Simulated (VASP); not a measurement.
# Si5Ge (P-6m2) in VASP: a series of runs

The runs below take Si5Ge through single point, relaxation of cell and atoms, with PBE.

Program: VASP 6.6.1. These are calculated values, not measurements. Logs are shortened: lines on timing, memory, paths and dates and some standing lists are left out, and cuts for length are marked.

## Step 1: The cell of the first run

The structure is hexagonal, space group P-6m2 (No. 187). Conventional cell: a = 2.760 Å, b = 2.760 Å, c = 13.958 Å, α = 90.00°, β = 90.00°, γ = 120.00°. Within 3.6 Å of Si (site symmetry 3m) lie 12 Si at 2.72 to 2.76 Å. Si (site symmetry -6m2) has 12 Si at 2.73 to 2.76 Å within 3.6 Å. Within 3.6 Å of Si (site symmetry 3m) lie 9 Si at 2.72 to 2.76 Å and 3 Ge at 3.02 Å. Ge (site symmetry -6m2) has 6 Ge at 2.76 Å and 6 Si at 3.02 Å within 3.6 Å.

## Step 2: Single point, PBE

INCAR reads:

```
PREC = Accurate
ENCUT = 520
EDIFF = 1E-6
ISMEAR = 0
SIGMA = 0.1
LREAL = F
LASPH = T
NELM = 60
ALGO = Normal
ISIF = 2
LWAVE = F
LCHARG = F
GGA = PE
NBANDS = 26
```

KPOINTS reads:

```
regular mesh
0
Gamma
  18 18 4
```

POSCAR reads:

```
Si5Ge
1.0
    2.7599531040      0.0000000000      0.0000000000
   -1.3799765520      2.3901895013      0.0000000000
    0.0000000000      0.0000000000     13.9575066839
Si Ge
5 1
Direct
    0.3333333333      0.6666666667      0.8416044141
    0.3333333333      0.6666666667      0.1583955859
    0.6666666667      0.3333333333      0.0000000000
    0.6666666667      0.3333333333      0.3161891041
    0.6666666667      0.3333333333      0.6838108959
    0.3333333333      0.6666666667      0.5000000000
```

Potentials or basis: VASP PAW PBE potentials, release 64 (Si, Ge_d).

Started as:

```sh
$ cat potpaw_PBE.64/Si/POTCAR potpaw_PBE.64/Ge_d/POTCAR > POTCAR
$ mpirun -np 1 vasp_std > vasp.out
```

OUTCAR:

```text
PREC = Accurate
   ENCUT = 520
   EDIFF = 1E-6
   ISMEAR = 0
   LREAL = F
   LASPH = T
   NELM = 60
   ISIF = 2
   GGA = PE

 ion  position               nearest neighbor table
   1  0.333  0.667  0.842-   5 2.72   5 2.72   5 2.72   3 2.73   3 2.73   3 2.73
   2  0.333  0.667  0.158-   4 2.72   4 2.72   4 2.72   3 2.73   3 2.73   3 2.73
   3  0.667  0.333  0.000-   1 2.73   2 2.73   1 2.73   2 2.73   1 2.73   2 2.73
   4  0.667  0.333  0.316-   2 2.72   2 2.72   2 2.72   6 3.02   6 3.02   6 3.02
   5  0.667  0.333  0.684-   1 2.72   1 2.72   1 2.72   6 3.02   6 3.02   6 3.02
   6  0.333  0.667  0.500-   4 3.02   5 3.02   4 3.02   5 3.02   4 3.02   5 3.02

  LATTYP: Found a hexagonal cell.
 ALAT       =     2.7599531040
 C/A-ratio  =     5.0571535667

  Lattice vectors:

 A1 = (   2.7599531040,   0.0000000000,   0.0000000000)
 A2 = (  -1.3799765520,   2.3901895013,   0.0000000000)
 A3 = (   0.0000000000,   0.0000000000,  13.9575066839)

Analysis of symmetry for initial positions (statically):
=====================================================================
 Subroutine PRICEL returns:
 Original cell was already a primitive cell.

 Routine SETGRP: Setting up the symmetry group for a
 hexagonal supercell.

 Subroutine GETGRP returns: Found 12 space group operations
 (whereof 12 operations were pure point group operations)
 out of a pool of 24 trial point group operations.

The static configuration has the point symmetry D_3h.

Analysis of symmetry for dynamics (positions and initial velocities):
=====================================================================
 Subroutine PRICEL returns:
 Original cell was already a primitive cell.

 Routine SETGRP: Setting up the symmetry group for a
 hexagonal supercell.

 Subroutine GETGRP returns: Found 12 space group operations
 (whereof 12 operations were pure point group operations)
 out of a pool of 24 trial point group operations.

The dynamic configuration has the point symmetry D_3h.

 Subroutine INISYM returns: Found 12 space group operations
 (whereof 12 operations are pure point group operations),
 and found     1 'primitive' translations

----------------------------------------------------------------------------------------

                                     Primitive cell

  volume of cell :      92.0750

  direct lattice vectors                    reciprocal lattice vectors
     2.759953104  0.000000000  0.000000000     0.362324997  0.209188435  0.000000000
    -1.379976552  2.390189501  0.000000000     0.000000000  0.418376869  0.000000000
     0.000000000  0.000000000 13.957506684     0.000000000  0.000000000  0.071646034

  length of vectors
     2.759953104  2.759953104 13.957506684     0.418376869  0.418376869  0.071646034

  position of ions in fractional coordinates (direct lattice)
     0.333333333  0.666666667  0.841604414
     0.333333333  0.666666667  0.158395586
     0.666666667  0.333333333  0.000000000
     0.666666667  0.333333333  0.316189104
     0.666666667  0.333333333  0.683810896
     0.333333333  0.666666667  0.500000000

  ion indices of the primitive-cell ions
   primitive index   ion index
                 1           1
                 2           2
                 3           3
                 4           4
                 5           5
                 6           6

----------------------------------------------------------------------------------------

 KPOINTS: regular mesh

Automatic generation of k-mesh.
 Grid dimensions read from file:
 generate k-points for:   18   18    4

 Generating k-lattice:

  Cartesian coordinates                     Fractional coordinates (reciprocal lattice)
     0.020129166  0.011621580  0.000000000     0.055555556  0.000000000  0.000000000
     0.000000000  0.023243159  0.000000000     0.000000000  0.055555556  0.000000000
     0.000000000  0.000000000  0.017911509     0.000000000  0.000000000  0.250000000

  Length of vectors
     0.023243159  0.023243159  0.017911509

  Shift w.r.t. Gamma in fractional coordinates (k-lattice)
     0.000000000  0.000000000  0.000000000

 Subroutine IBZKPT returns following result:
 ===========================================

 Found    111 irreducible k-points:

 Following reciprocal coordinates:
            Coordinates               Weight
  0.000000  0.000000  0.000000      1.000000
  0.055556  0.000000  0.000000      6.000000
  0.111111  0.000000  0.000000      6.000000
  0.166667  0.000000  0.000000      6.000000
  0.222222  0.000000  0.000000      6.000000
  0.277778  0.000000  0.000000      6.000000
[... 16 lines left out ...]
  0.333333  0.111111  0.000000     12.000000
  0.388889  0.111111  0.000000     12.000000
 [... further k-points ...]
   k-points           NKPTS =    111   k-points in BZ     NKDIM =    111   number of bands    NBANDS=     26
   number of dos      NEDOS =    301   number of ions     NIONS =      6
   total plane-waves  NPLWV =  62208
   dimension x,y,z NGX =    24 NGY =   24 NGZ =  108
   dimension x,y,z NGXF=    48 NGYF=   48 NGZF=  216
   ions per type =               5   1
   NGX,Y,Z   is equivalent  to a cutoff of  14.46, 14.46, 12.86 a.u.
   NGXF,Y,Z  is equivalent  to a cutoff of  28.91, 28.91, 25.73 a.u.
 SYSTEM =  unknown system
   PREC   = accura    normal or accurate (medium, high low for compatibility)
   ISTART =      0    job   : 0-new  1-cont  2-samecut
   ICHARG =      2    charge: 1-file 2-atom 10-const
   ISPIN  =      1    spin polarized calculation?
   LNONCOLLINEAR =      F non collinear calculations
   LSORBIT =      F    spin-orbit coupling
   LASPH  =      T    aspherical Exc in radial PAW
   ENCUT  =  520.0 eV  38.22 Ry    6.18 a.u.   5.13  5.13 25.95*2*pi/ulx,y,z
   NELM   =     60;   NELMIN=  2; NELMDL= -5     # of ELM steps
   EDIFF  = 0.1E-05   stopping-criterion for ELM
   LREAL  =      F    real-space projection
   EDIFFG = 0.1E-04   stopping-criterion for IOM
   NSW    =      0    number of steps for IOM
   IBRION =     -1    ionic relax: 0-MD 1-quasi-New 2-CG
   NFREE  =      0    steps in history (QN), initial steepest desc. (CG)
   ISIF   =      2    stress and relaxation
   ISYM   =      2    0-nonsym 1-usesym 2-fastsym
   POTIM  = 0.5000    time-step for ionic-motion
   TEBEG  =    0.0;   TEEND  =   0.0 temperature during run
   PSTRESS=    0.0 pullay stress
   NELECT =      34.0000    total number of electrons
   NUPDOWN=      -1.0000    fix difference up-down
   EMIN   =  10.00;   EMAX   =-10.00  energy-range for DOS
   EFERMI =   0.00;   METHOD = LEGACY
   ISMEAR =     0;   SIGMA  =   0.10  broadening in eV -4-tet -1-fermi 0-gaus
   EFERMI_NEDOS =   21; number of points for ismear=-14 and -15
   IALGO  =     38    algorithm
   IMIX   =      4    mixing-type and parameters
     AMIX     =   0.40;   BMIX     =  1.00
     AMIX_MAG =   1.60;   BMIX_MAG =  1.00
  volume/ion in A,a.u.               =      15.35       103.56
  Fermi-wavevector in a.u.,A,eV,Ry     =   1.174502  2.219487 18.768631  1.379455
  Thomas-Fermi vector in A             =   2.310898
   LORBIT       =      0    0 simple, 1 ext, 2 COOP (PROOUT), +10 PAW based schemes
   GGA     = PE    functional components
   LHFCALC =     F    Hartree Fock is set to
   AEXX    =    0.0000 exact exchange contribution
   IVDW    =     0    specifies the selected vdW correction
   LEPSILON=     F    determine dielectric tensor
   LRPA    =     F    only Hartree local field effects (RPA)
 non-spin polarized calculation
 Gauss-broadening in eV      SIGMA  =   0.10
  energy-cutoff  :      520.00
  volume of cell :       92.08
 maximum number of plane-waves:      2501
 NGX is ok and might be reduce to    24
   NGX = 11   NGY = 11   NGZ = 51

 number of electron      34.0000006 magnetization

 Free energy of the ion-electron system (eV)
  ---------------------------------------------------
  ext. energy  EPLUGINS =         0.00000000
  ---------------------------------------------------
  free energy    TOTEN  =       -28.58560350 eV

  energy without entropy =      -28.57819655  energy(sigma->0) =      -28.58190003

 E-fermi :   9.3214     XC(G=0): -11.1814

 val. band max:        9.3190319772   @ k =   0.3889   0.0556   0.2500
 cond. band min:       9.3837554650   @ k =   0.2778   0.0000   0.0000
 fundamental gap:      0.0647234878
 Fermi energy:         9.3214185698

 k-point     1 :       0.0000    0.0000    0.0000
  band No.  band energies     occupation
      1     -15.5585      2.00000
      2     -15.5294      2.00000
      3     -15.5294      2.00000
      4     -15.4224      2.00000
      5     -15.4224      2.00000
      6      -4.8498      2.00000
[... 18 lines left out ...]
     25      19.1363      0.00000
     26      19.1371      0.00000

 k-point     2 :       0.0556    0.0000    0.0000
  band No.  band energies     occupation
      1     -15.5553      2.00000
      2     -15.5303      2.00000
      3     -15.5243      2.00000
      4     -15.4254      2.00000
      5     -15.4230      2.00000
      6      -4.7712      2.00000
[... 18 lines left out ...]
     25      19.0443      0.00000
     26      19.1924      0.00000

 k-point     3 :       0.1111    0.0000    0.0000
  band No.  band energies     occupation
      1     -15.5503      2.00000
      2     -15.5287      2.00000
      3     -15.5096      2.00000
      4     -15.4341      2.00000
      5     -15.4249      2.00000
      6      -4.5356      2.00000
[... 572 lines left out ...]
 k-point    23 :       0.3333    0.1111    0.0000
  band No.  band energies     occupation
      1     -15.5757      2.00000
      2     -15.5065      2.00000
      3     -15.4480      2.00000
      4     -15.4399      2.00000
      5     -15.3811      2.00000
      6      -0.8098      2.00000
[... 18 lines left out ...]
     25      13.0904      0.00000
     26      13.2715      0.00000

 k-point    24 :       0.3889    0.1111    0.0000
  band No.  band energies     occupation
      1     -15.5811      2.00000
      2     -15.5136      2.00000
      3     -15.4505      2.00000
      4     -15.4224      2.00000
      5     -15.3741      2.00000
      6       0.3203      2.00000
[... 18 lines left out ...]
     25      12.8709      0.00000
     26      13.0653      0.00000

 [... further k-points ...]

------------------------ aborting loop because EDIFF is reached ----------------------------------------

  FORCE on cell =-STRESS in cart. coord.  units (eV):
  Direction    XX          YY          ZZ          XY          YZ          ZX
  --------------------------------------------------------------------------------------
  -------------------------------------------------------------------------------------
  Total        0.0146865      0.0146865     -0.0205317      0.0000000      0.0000000     -0.0000000
  in kB        0.2555569      0.2555569     -0.3572684      0.0000000      0.0000000     -0.0000000
  external PRESSURE =       0.0512818 kB  Pullay stress =       0.0000000 kB

 VOLUME and BASIS-vectors are now :
 -----------------------------------------------------------------------------
  energy-cutoff  :      520.00
  volume of cell :       92.08
      direct lattice vectors                 reciprocal lattice vectors
     2.759953104  0.000000000  0.000000000     0.362324997  0.209188435  0.000000000
    -1.379976552  2.390189501  0.000000000     0.000000000  0.418376869  0.000000000
     0.000000000  0.000000000 13.957506684     0.000000000  0.000000000  0.071646034

 POSITION                                       TOTAL-FORCE (eV/Angst)
 -----------------------------------------------------------------------------------
     -0.00000      1.59346     11.74670         0.000000     -0.000000     -0.000253
     -0.00000      1.59346      2.21081        -0.000000     -0.000000      0.000253
      1.37998      0.79673      0.00000         0.000000      0.000000      0.000000
      1.37998      0.79673      4.41321        -0.000000      0.000000     -0.004281
      1.37998      0.79673      9.54430        -0.000000      0.000000      0.004281
     -0.00000      1.59346      6.97875        -0.000000      0.000000      0.000000
 -----------------------------------------------------------------------------------
    total drift:                                0.000000     -0.000000     -0.000000

  FREE ENERGIE OF THE ION-ELECTRON SYSTEM (eV)
  ---------------------------------------------------
  free  energy   TOTEN  =       -28.5856035010 eV

  energy  without entropy=      -28.5781965505  energy(sigma->0) =      -28.58190003
```

Run time: 7.6 min. Hardware: 1 thread of Intel Xeon 8259CL, shared host; peak memory 0.39 GiB.

What came out:

* Free energy: -28.5856 eV
* Pressure: 0.0 GPa
* Largest force: 0.004 eV/Å
* Band gap on the k mesh: zero (bands 17 and 18 overlap by 10.74 eV)

Forces on the atoms (eV/Å):
```
Si   0.000  0.000  0.000
Si   0.000  0.000  0.000
Si   0.000  0.000  0.000
Si   0.000  0.000 -0.004
Si   0.000  0.000  0.004
Ge   0.000  0.000  0.000
```

(Part 1 of 2 ends here.)

The «fundamental gap» in VASP's log is the distance between the sampled levels on either side of the Fermi energy, which even a metal has on a finite mesh.
